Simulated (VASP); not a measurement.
# Sb in VASP: further runs

Sb is run at these levels: PBE; tasks: relaxation of the atoms, single point.

Everything below comes from runs of VASP 6.6.1. Logs are shortened: lines on timing, memory, paths and dates and some standing lists are left out, and cuts for length are marked.

## Step 1: The cell of the first run

The cell holds a slab with vacuum, 5 atoms: a = 3.389 Å, b = 3.389 Å, c = 27.068 Å, α = 90.00°, β = 90.00°, γ = 120.00°.

## Step 2: Relaxation of the atoms, PBE

Input file INCAR:

```
PREC     = Accurate       # precision mode
ENCUT    = 520            # plane-wave cutoff, eV
EDIFF    = 1E-6           # SCF threshold, eV
ISMEAR   = -1             # smearing method
SIGMA    = 0.1            # smearing width, eV
LREAL    = False          # projectors in reciprocal space
LASPH    = True           # aspherical terms in the spheres
NELM     = 80             # most SCF steps
ALGO     = Normal         # electronic algorithm
ISIF     = 2              # what is computed and relaxed
LWAVE    = False          # write WAVECAR
LCHARG   = False          # write CHGCAR
LDIPOL   = True         
IDIPOL   = 3            
DIPOL    = 0.5 0.5 0.500
GGA      = PE             # functional
IBRION   = 2              # ionic algorithm
NSW      = 32             # ionic steps
EDIFFG   = -0.01          # ionic threshold
```

Input file KPOINTS:

```
Automatic mesh
0
Gamma
  11 11 1
```

Input file POSCAR:

```
Sb
1.0
    3.3888387686      0.0000000000      0.0000000000
   -1.6944193843      2.9348204630      0.0000000000
    0.0000000000      0.0000000000     27.0679000000
Sb
5
Direct
    0.8333333333      0.1666666667      0.2999597592
    0.1666666667      0.8333333333      0.3949955206
    0.5000000000      0.5000000000      0.4999999910
    0.8333333333      0.1666666667      0.6050044858
    0.1666666667      0.8333333333      0.7000402434
```

Potentials or basis: VASP PAW PBE potentials, release 64 (Sb).

Started as:

```console
$ cat potpaw_PBE.64/Sb/POTCAR > POTCAR
$ mpirun -np 1 vasp_std > vasp.out
```

OUTCAR:

```text
PREC = Accurate
   ENCUT = 520
   EDIFF = 1E-6
   ISMEAR = -1
   LREAL = False
   LASPH = True
   NELM = 80
   ISIF = 2
   GGA = PE
   IBRION = 2
   NSW = 32
   EDIFFG = -0.01

 ion  position               nearest neighbor table
   1  0.833  0.167  0.300-   2 3.23   2 3.23   2 3.23
   2  0.167  0.833  0.395-   1 3.23   1 3.23   1 3.23   3 3.45   3 3.45   3 3.45
   3  0.500  0.500  0.500-   2 3.45   2 3.45   2 3.45   4 3.45   4 3.45   4 3.45
   4  0.833  0.167  0.605-   5 3.23   5 3.23   5 3.23   3 3.45   3 3.45   3 3.45
   5  0.167  0.833  0.700-   4 3.23   4 3.23   4 3.23

  LATTYP: Found a hexagonal cell.
 ALAT       =     3.3888387686
 C/A-ratio  =     7.9873673102

  Lattice vectors:

 A1 = (   3.3888387686,   0.0000000000,   0.0000000000)
 A2 = (  -1.6944193843,   2.9348204630,   0.0000000000)
 A3 = (   0.0000000000,   0.0000000000,  27.0679000000)

Analysis of symmetry for initial positions (statically):
=====================================================================
 Subroutine PRICEL returns:
 Original cell was already a primitive cell.

 Routine SETGRP: Setting up the symmetry group for a
 hexagonal supercell.

 Subroutine GETGRP returns: Found 12 space group operations
 (whereof  4 operations were pure point group operations)
 out of a pool of 24 trial point group operations.

The static configuration has the point symmetry C_2h.
 The point group associated with its full space group is D_3d.

Analysis of symmetry for dynamics (positions and initial velocities):
=====================================================================
 Subroutine PRICEL returns:
 Original cell was already a primitive cell.

 Routine SETGRP: Setting up the symmetry group for a
 hexagonal supercell.

 Subroutine GETGRP returns: Found 12 space group operations
 (whereof  4 operations were pure point group operations)
 out of a pool of 24 trial point group operations.

The dynamic configuration has the point symmetry C_2h.
 The point group associated with its full space group is D_3d.

 Subroutine INISYM returns: Found 12 space group operations
 (whereof  4 operations are pure point group operations),
 and found     1 'primitive' translations

----------------------------------------------------------------------------------------

                                     Primitive cell

  volume of cell :     269.2074

[... 99 lines left out ...]
   EFERMI =   0.00;   METHOD = LEGACY
   ISMEAR =    -1;   SIGMA  =   0.10  broadening in eV -4-tet -1-fermi 0-gaus
   EFERMI_NEDOS =   21; number of points for ismear=-14 and -15
   IALGO  =     38    algorithm
   IMIX   =      4    mixing-type and parameters
     AMIX     =   0.40;   BMIX     =  1.00
     AMIX_MAG =   1.60;   BMIX_MAG =  1.00
  volume/ion in A,a.u.               =      53.84       363.34
  Fermi-wavevector in a.u.,A,eV,Ry     =   0.741354  1.400957  7.477847  0.549606
  Thomas-Fermi vector in A             =   1.835975
   LORBIT       =      0    0 simple, 1 ext, 2 COOP (PROOUT), +10 PAW based schemes
   GGA     = PE    functional components
   LHFCALC =     F    Hartree Fock is set to
   AEXX    =    0.0000 exact exchange contribution
   IVDW    =     0    specifies the selected vdW correction
   LEPSILON=     F    determine dielectric tensor
   LRPA    =     F    only Hartree local field effects (RPA)
 conjugate gradient relaxation of ions
 non-spin polarized calculation
  energy-cutoff  :      520.00
  volume of cell :      269.21
 maximum number of plane-waves:      7301
 NGX is ok and might be reduce to    28
   NGX = 13   NGY = 13   NGZ =101

--------------------------------------- Ionic step        1  -------------------------------------------

 number of electron      24.9999999 magnetization

 Free energy of the ion-electron system (eV)
  ---------------------------------------------------
  ext. energy  EPLUGINS =         0.00000000
  ---------------------------------------------------
  free energy    TOTEN  =       -18.88845306 eV

  energy without entropy =      -18.78562219  energy(sigma->0) =      -18.83703762

------------------------ aborting loop because EDIFF is reached ----------------------------------------

  FORCE on cell =-STRESS in cart. coord.  units (eV):
  Direction    XX          YY          ZZ          XY          YZ          ZX
  --------------------------------------------------------------------------------------
  -------------------------------------------------------------------------------------
  Total       -0.4365777     -0.4365777     -0.1437814      0.0000000      0.0000000     -0.0000000
  in kB       -2.5982748     -2.5982748     -0.8557093      0.0000000      0.0000000     -0.0000000
  external PRESSURE =      -2.0174197 kB  Pullay stress =       0.0000000 kB
[... 65 lines left out ...]
--------------------------------------- Ionic step        3  -------------------------------------------

 number of electron      24.9999999 magnetization

 dipolmoment           0.000000      0.000000      0.000001 electrons x Angstroem

 Free energy of the ion-electron system (eV)
  ---------------------------------------------------
  ext. energy  EPLUGINS =         0.00000000
  ---------------------------------------------------
  free energy    TOTEN  =       -18.88852563 eV

  energy without entropy =      -18.78598087  energy(sigma->0) =      -18.83725325

 E-fermi :   2.2067     XC(G=0):  -5.6810

 val. band max:        2.1573116578   @ k =   0.4545   0.0000   0.0000
 cond. band min:       2.2219298902   @ k =   0.4545   0.0909   0.0000
 fundamental gap:      0.0646182324
 Fermi energy:         2.2067415976

 k-point     1 :       0.0000    0.0000    0.0000
  band No.  band energies     occupation
      1     -10.5251      2.00000
      2     -10.2837      2.00000
      3      -9.2096      2.00000
      4      -7.9991      2.00000
      5      -7.2280      2.00000
      6      -2.8287      2.00000
[... 283 lines left out ...]
      5      -5.4936      2.00000
      6      -2.3055      2.00000
[... 8 lines left out ...]
     15       1.1214      1.99996
     16       2.5502      0.06244

------------------------ aborting loop because EDIFF is reached ----------------------------------------

 vacuum level on the upper side and lower side of the slab       (xc-potential included)        -0.006        -0.006

  FORCE on cell =-STRESS in cart. coord.  units (eV):
  Direction    XX          YY          ZZ          XY          YZ          ZX
  --------------------------------------------------------------------------------------
  -------------------------------------------------------------------------------------
  Total       -0.4001362     -0.4001362     -0.1027117     -0.0000000      0.0000000      0.0000000
  in kB       -2.3813946     -2.3813946     -0.6112846     -0.0000000      0.0000000      0.0000000
  external PRESSURE =      -1.7913580 kB  Pullay stress =       0.0000000 kB
[... 20 lines left out ...]
  FREE ENERGIE OF THE ION-ELECTRON SYSTEM (eV)
  ---------------------------------------------------
  free  energy   TOTEN  =       -18.8885256316 eV

  energy  without entropy=      -18.7859808720  energy(sigma->0) =      -18.83725325

 reached required accuracy - stopping structural energy minimisation

 vacuum level on the upper side and lower side of the slab         6.332         6.332
```

It took 2.6 min on 1 thread of Intel Xeon Platinum 8375C at 2.90GHz (Ice Lake), shared host; peak memory 0.44 GiB.

What came out:

```
Free energy                  : -18.8885 eV
Energy gained by relaxing    : 0.0 meV/atom
Ionic steps                  : 3
Largest force after relaxing : 0.008 eV/Å
```

Forces on the atoms (eV/Å):
```
Sb   0.000  0.000  0.008
Sb   0.000  0.000  0.002
Sb   0.000  0.000  0.000
Sb   0.000  0.000 -0.002
Sb   0.000  0.000 -0.008
```

Final structure:
```
Sb
1.0
     3.38884    0.00000    0.00000
    -1.69442    2.93482    0.00000
     0.00000    0.00000   27.06790
Sb
5
Direct
  0.83333 0.16667 0.30007
  0.16667 0.83333 0.39496
  0.50000 0.50000 0.50000
  0.83333 0.16667 0.60504
  0.16667 0.83333 0.69993
```

Levels at points of the mesh, in eV from the Fermi level:
```tsv
k point	band 8	band 9	band 10	band 11	band 12	band 13	band 14	band 15	band 16
(0.00, 0.00, 0.00)	-1.23	1.22	2.97	3.51	3.51	3.64	3.64	3.85	4.30
```

Caveat: the bands computed are all filled at some k points, so no gap is given; spin-orbit coupling is left out, which moves the levels of the heavy elements.

## Step 3: Single point, PBE

Input file INCAR:

```
SYSTEM = Sb
PREC     = Accurate       ! precision mode
ENCUT    = 520            ! plane-wave cutoff, eV
EDIFF    = 1E-6           ! SCF threshold, eV
ISMEAR   = -1             ! smearing method
SIGMA    = 0.1            ! smearing width, eV
LREAL    = .False.        ! projectors in reciprocal space
LASPH    = .True.         ! aspherical terms in the spheres
NELM     = 60             ! most SCF steps
ALGO     = Normal         ! electronic algorithm
ISIF     = 2              ! what is computed and relaxed
LWAVE    = .False.        ! write WAVECAR
LCHARG   = .False.        ! write CHGCAR
LDIPOL   = .True.       
IDIPOL   = 3            
DIPOL    = 0.5 0.5 0.500
GGA      = PE             ! functional
NBANDS   = 20             ! bands
```

Input file KPOINTS:

```
Automatic mesh
0
Gamma
  11 11 1
  0 0 0
```

Input file POSCAR:

```
Sb
1.0
    3.3888387686      0.0000000000      0.0000000000
   -1.6944193843      2.9348204630      0.0000000000
    0.0000000000      0.0000000000     27.0679000000
Sb
5
Direct
    0.8333333330      0.1666666670      0.2955530156
    0.1666666670      0.8333333330      0.3977765075
    0.5000000000      0.5000000000      0.5000000000
    0.8333333330      0.1666666670      0.6022234925
    0.1666666670      0.8333333330      0.7044469844
```

Potentials or basis: VASP PAW PBE potentials, release 64 (Sb).

Started as:

```console
$ cat potpaw_PBE.64/Sb/POTCAR > POTCAR
$ mpirun -np 1 vasp_std > vasp.out
```

OUTCAR:

```text
SYSTEM = Sb
   PREC = Accurate
   ENCUT = 520
   EDIFF = 1E-6
   ISMEAR = -1
   LREAL = .False.
   LASPH = .True.
   NELM = 60
   ISIF = 2
   GGA = PE

 ion  position               nearest neighbor table
   1  0.833  0.167  0.296-   2 3.39   2 3.39   2 3.39
   2  0.167  0.833  0.398-   1 3.39   1 3.39   1 3.39   3 3.39   3 3.39   3 3.39
   3  0.500  0.500  0.500-   2 3.39   4 3.39   2 3.39   4 3.39   2 3.39   4 3.39
   4  0.833  0.167  0.602-   5 3.39   5 3.39   5 3.39   3 3.39   3 3.39   3 3.39
   5  0.167  0.833  0.704-   4 3.39   4 3.39   4 3.39

  LATTYP: Found a hexagonal cell.
 ALAT       =     3.3888387686
 C/A-ratio  =     7.9873673102

  Lattice vectors:

 A1 = (   3.3888387686,   0.0000000000,   0.0000000000)
 A2 = (  -1.6944193843,   2.9348204630,   0.0000000000)
 A3 = (   0.0000000000,   0.0000000000,  27.0679000000)

Analysis of symmetry for initial positions (statically):
=====================================================================
 Subroutine PRICEL returns:
 Original cell was already a primitive cell.

 Routine SETGRP: Setting up the symmetry group for a
 hexagonal supercell.

 Subroutine GETGRP returns: Found 12 space group operations
 (whereof  4 operations were pure point group operations)
 out of a pool of 24 trial point group operations.

The static configuration has the point symmetry C_2h.
 The point group associated with its full space group is D_3d.

Analysis of symmetry for dynamics (positions and initial velocities):
=====================================================================
 Subroutine PRICEL returns:
 Original cell was already a primitive cell.

 Routine SETGRP: Setting up the symmetry group for a
 hexagonal supercell.

 Subroutine GETGRP returns: Found 12 space group operations
 (whereof  4 operations were pure point group operations)
 out of a pool of 24 trial point group operations.

The dynamic configuration has the point symmetry C_2h.
 The point group associated with its full space group is D_3d.

[... 115 lines left out ...]
     AMIX_MAG =   1.60;   BMIX_MAG =  1.00
  volume/ion in A,a.u.               =      53.84       363.34
  Fermi-wavevector in a.u.,A,eV,Ry     =   0.741354  1.400957  7.477847  0.549606
  Thomas-Fermi vector in A             =   1.835975
   LORBIT       =      0    0 simple, 1 ext, 2 COOP (PROOUT), +10 PAW based schemes
   GGA     = PE    functional components
[... 5 lines left out ...]
 non-spin polarized calculation
  energy-cutoff  :      520.00
  volume of cell :      269.21
 maximum number of plane-waves:      7301
 NGX is ok and might be reduce to    28
   NGX = 13   NGY = 13   NGZ =101

 number of electron      24.9999999 magnetization

 dipolmoment           0.000000      0.000000      0.000000 electrons x Angstroem

 Free energy of the ion-electron system (eV)
  ---------------------------------------------------
  ext. energy  EPLUGINS =         0.00000000
  ---------------------------------------------------
  free energy    TOTEN  =       -18.82868829 eV

  energy without entropy =      -18.71509787  energy(sigma->0) =      -18.77189308

 E-fermi :   2.1914     XC(G=0):  -5.7507

 val. band max:        2.1060225569   @ k =   0.2727   0.0000   0.0000
 cond. band min:       2.1985453697   @ k =   0.4545   0.0909   0.0000
 fundamental gap:      0.0925228129
 Fermi energy:         2.1913904542

 k-point     1 :       0.0000    0.0000    0.0000
  band No.  band energies     occupation
      1     -10.4549      2.00000
      2      -9.9769      2.00000
      3      -9.1454      2.00000
      4      -8.2356      2.00000
      5      -7.3525      2.00000
      6      -2.8890      2.00000
[... 357 lines left out ...]
     19       3.7193      0.00000
     20       3.7360      0.00000

------------------------ aborting loop because EDIFF is reached ----------------------------------------

 vacuum level on the upper side and lower side of the slab       (xc-potential included)        -0.113        -0.113

  FORCE on cell =-STRESS in cart. coord.  units (eV):
  Direction    XX          YY          ZZ          XY          YZ          ZX
  --------------------------------------------------------------------------------------
  -------------------------------------------------------------------------------------
  Total       -1.6436701     -1.6436701     -1.5456959      0.0000000      0.0000000      0.0000000
  in kB       -9.7822381     -9.7822381     -9.1991485      0.0000000      0.0000000      0.0000000
  external PRESSURE =      -9.5878749 kB  Pullay stress =       0.0000000 kB

 VOLUME and BASIS-vectors are now :
 -----------------------------------------------------------------------------
  energy-cutoff  :      520.00
  volume of cell :      269.21
      direct lattice vectors                 reciprocal lattice vectors
     3.388838769  0.000000000  0.000000000     0.295086331  0.170368173  0.000000000
    -1.694419384  2.934820463  0.000000000     0.000000000  0.340736346  0.000000000
     0.000000000  0.000000000 27.067900000     0.000000000  0.000000000  0.036944129

 POSITION                                       TOTAL-FORCE (eV/Angst)
 -----------------------------------------------------------------------------------
      2.54163      0.48914      8.00000         0.000000     -0.000000      0.272166
     -0.84721      2.44568     10.76697        -0.000000      0.000000     -0.266934
      0.84721      1.46741     13.53395         0.000000      0.000000      0.000000
      2.54163      0.48914     16.30093         0.000000      0.000000      0.266934
     -0.84721      2.44568     19.06790        -0.000000      0.000000     -0.272166
 -----------------------------------------------------------------------------------
    total drift:                                0.000001     -0.000001      0.000000

  FREE ENERGIE OF THE ION-ELECTRON SYSTEM (eV)
  ---------------------------------------------------
  free  energy   TOTEN  =       -18.8286882935 eV

  energy  without entropy=      -18.7150978658  energy(sigma->0) =      -18.77189308

 vacuum level on the upper side and lower side of the slab         6.291         6.291
```

OSZICAR:

```text
N       E                     dE             d eps       ncg     rms          rms(c)
DAV:   1     0.139244342858E+03    0.13924E+03   -0.75648E+03   640   0.894E+02
DAV:   2    -0.680043660747E+01   -0.14604E+03   -0.13987E+03   900   0.156E+02
DAV:   3    -0.185277019667E+02   -0.11727E+02   -0.11464E+02   800   0.493E+01
[... 14 lines left out ...]
DAV:  18    -0.188286726787E+02   -0.82348E-05   -0.98206E-07   596   0.219E-03    0.644E-04
DAV:  19    -0.188286833997E+02   -0.10721E-04   -0.58704E-07   524   0.153E-03    0.561E-04
DAV:  20    -0.188286868080E+02   -0.34083E-05   -0.19272E-07   524   0.937E-04    0.276E-04
DAV:  21    -0.188286881254E+02   -0.13174E-05   -0.68299E-08   468   0.515E-04    0.101E-04
DAV:  22    -0.188286882935E+02   -0.16815E-06   -0.82279E-09   408   0.237E-04
   1 F= -.18828688E+02 E0= -.18771893E+02  d E =-.113590E+00
```

stdout:

```text
POSCAR found type information on POSCAR Sb
 POSCAR found :  1 types and       5 ions
 scaLAPACK will be used
 LDA part: xc-table for (Slater+PW92), standard interpolation
 POSCAR, INCAR and KPOINTS ok, starting setup
 FFT: planning ... GRIDC
 FFT: planning ... GRID_SOFT
 FFT: planning ... GRID
 WAVECAR not read
 entering main loop
```

Wall time 4.2 min (1 thread of Intel Xeon 8259CL, shared host); peak memory 0.42 GiB.

What came out:

- Free energy: -18.8287 eV
- Largest force: 0.272 eV/Å

Forces in eV/Å, atoms in the order of the input:
```
Sb   0.000  0.000  0.272
Sb   0.000  0.000 -0.267
Sb   0.000  0.000  0.000
Sb   0.000  0.000  0.267
Sb   0.000  0.000 -0.272
```

Caveat: spin-orbit coupling is left out, which moves the levels of the heavy elements.

(Continued in part 2 of 2.)

Refining the calculation:

There is a warning in the output of one of the VASP runs behind these results (Sb, PBE, 11×11×1 mesh):

```
Your highest band is occupied at some k-points! Unless you are
performing a calculation for an insulator or semiconductor, without
unoccupied bands, you have included TOO FEW BANDS!! Please increase
the parameter NBANDS in file INCAR to ensure that the highest band
is unoccupied at all k-points. It is always recommended to include
a few unoccupied bands to accelerate the convergence of
molecular-dynamics runs (even for insulators or semiconductors),
since the presence of unoccupied bands improves wavefunction
prediction and helps to suppress 'band-crossings'.
```

With 16 bands the highest one wasn't always empty. A run without an empty band can't tell whether further states should be occupied, and if they should, its results are off.

The run was repeated with this line in the INCAR, all else as before:

```
NBANDS = 23
```

The warning no longer appears.

|  | first run | second run |
| --- | --- | --- |
| energy per atom, σ → 0 (eV) | -3.7675 | -3.7674 |

Here the values hardly move, which could only be known by checking.

Both runs used VASP 6.6.1, the later one in a build with local bug fixes. The second took 163 s on one core of an Intel Xeon 6975P-C, on a shared host.
